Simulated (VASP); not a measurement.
Input of a VASP 6.6.1 run:

File INCAR:

```
SYSTEM = CsC2
PREC     = Accurate       ! precision mode
ENCUT    = 600            ! plane-wave cutoff, eV
EDIFF    = 1E-7           ! SCF threshold, eV
ISMEAR   = 0              ! smearing method
SIGMA    = 0.1            ! smearing width, eV
LREAL    = .FALSE.        ! projectors in reciprocal space
LASPH    = .TRUE.         ! aspherical terms in the spheres
NELM     = 150            ! most SCF steps
ALGO     = Normal         ! electronic algorithm
ISIF     = 3              ! what is computed and relaxed
LWAVE    = .FALSE.        ! write WAVECAR
LCHARG   = .FALSE.        ! write CHGCAR
ISPIN    = 2              ! spin polarisation
MAGMOM   = 0 0 1 1 1 1    ! initial moments
LORBIT   = 11             ! projections on sites
GGA      = PE             ! functional
IBRION   = 2              ! ionic algorithm
NSW      = 90             ! ionic steps
EDIFFG   = -0.04          ! ionic threshold
```

File KPOINTS:

```
Automatic mesh
0
G
  4 4 4
  0 0 0
```

Contents of POSCAR:

```
CsC2
1.0
    5.4741075700      0.0000000000      0.0000000000
    0.0000000000      5.4741075700      0.0000000000
    0.0000000000      0.0000000000      5.4741075700
Cs C
2 4
Direct
    0.0000000000      0.0000000000      0.0000000000
    0.5000000000      0.5000000000      0.5000000000
    0.2500000000      0.2500000000      0.2500000000
    0.2500000000      0.7500000000      0.7500000000
    0.7500000000      0.7500000000      0.2500000000
    0.7500000000      0.2500000000      0.7500000000
```

Potentials or basis: VASP PAW PBE potentials, release 64 (Cs_sv, C).

Run with:

```console
$ cat potpaw_PBE.64/Cs_sv/POTCAR potpaw_PBE.64/C/POTCAR > POTCAR
$ mpirun -np 1 vasp_std > vasp.out
```

Task: Estimate the net moment.

Result: 10.00 μB per cell.

Task: What does it give for the relaxed cell?

Result: a = 6.924 Å, b = 6.924 Å, c = 6.924 Å, α = 90.00°, β = 90.00°, γ = 90.00°.

Task: Predict the site moments.

Result: Cs +0.09; C +1.10 μB.

Task: What does it give for the space group after relaxing (to 0.1 Å)?

Result: Pn-3m (No. 224).

Final structure:
```
CELL_PARAMETERS angstrom
6.92447 0.00000 0.00000
0.00000 6.92447 0.00000
0.00000 0.00000 6.92447
ATOMIC_POSITIONS crystal
Cs 0.00000 0.00000 0.00000
Cs 0.50000 0.50000 0.50000
C 0.25000 0.25000 0.25000
C 0.25000 0.75000 0.75000
C 0.75000 0.75000 0.25000
C 0.75000 0.25000 0.75000
```

Caveat: the highest band isn't always empty, so the run may have too few bands.

Run time: the PBE cell relaxation behind this (6 atoms in its input) took 21 min of wall time on one MPI rank of Intel Xeon Platinum 8259CL (Skylake/Cascade Lake). The host was shared with other jobs, which can slow a run.

A second look at the settings:

There is a warning in the output of the VASP run above:

```
Your highest band is occupied at some k-points! Unless you are
performing a calculation for an insulator or semiconductor, without
unoccupied bands, you have included TOO FEW BANDS!! Please increase
the parameter NBANDS in file INCAR to ensure that the highest band
is unoccupied at all k-points. It is always recommended to include
a few unoccupied bands to accelerate the convergence of
molecular-dynamics runs (even for insulators or semiconductors),
since the presence of unoccupied bands improves wavefunction
prediction and helps to suppress 'band-crossings'.
```

With 23 bands the highest one wasn't always empty. A run without an empty band can't tell whether further states should be occupied, and if they should, its results are off.

The run was repeated with this line in the INCAR, and nothing else changed:

```
NBANDS = 33
```

The warning no longer appears.

|  | first run | second run |
| --- | --- | --- |
| relaxed length of the first cell vector (Å) | 6.924 | 6.927 |
| size of the cell's net moment (μB) | 10.00 | 10.00 |

Here the values hardly move, which could only be known by checking.

Both runs used VASP 6.6.1, the later one in a build with local bug fixes. The second took 7.8 min on one core of an Intel Xeon 6975P-C, on a shared host.
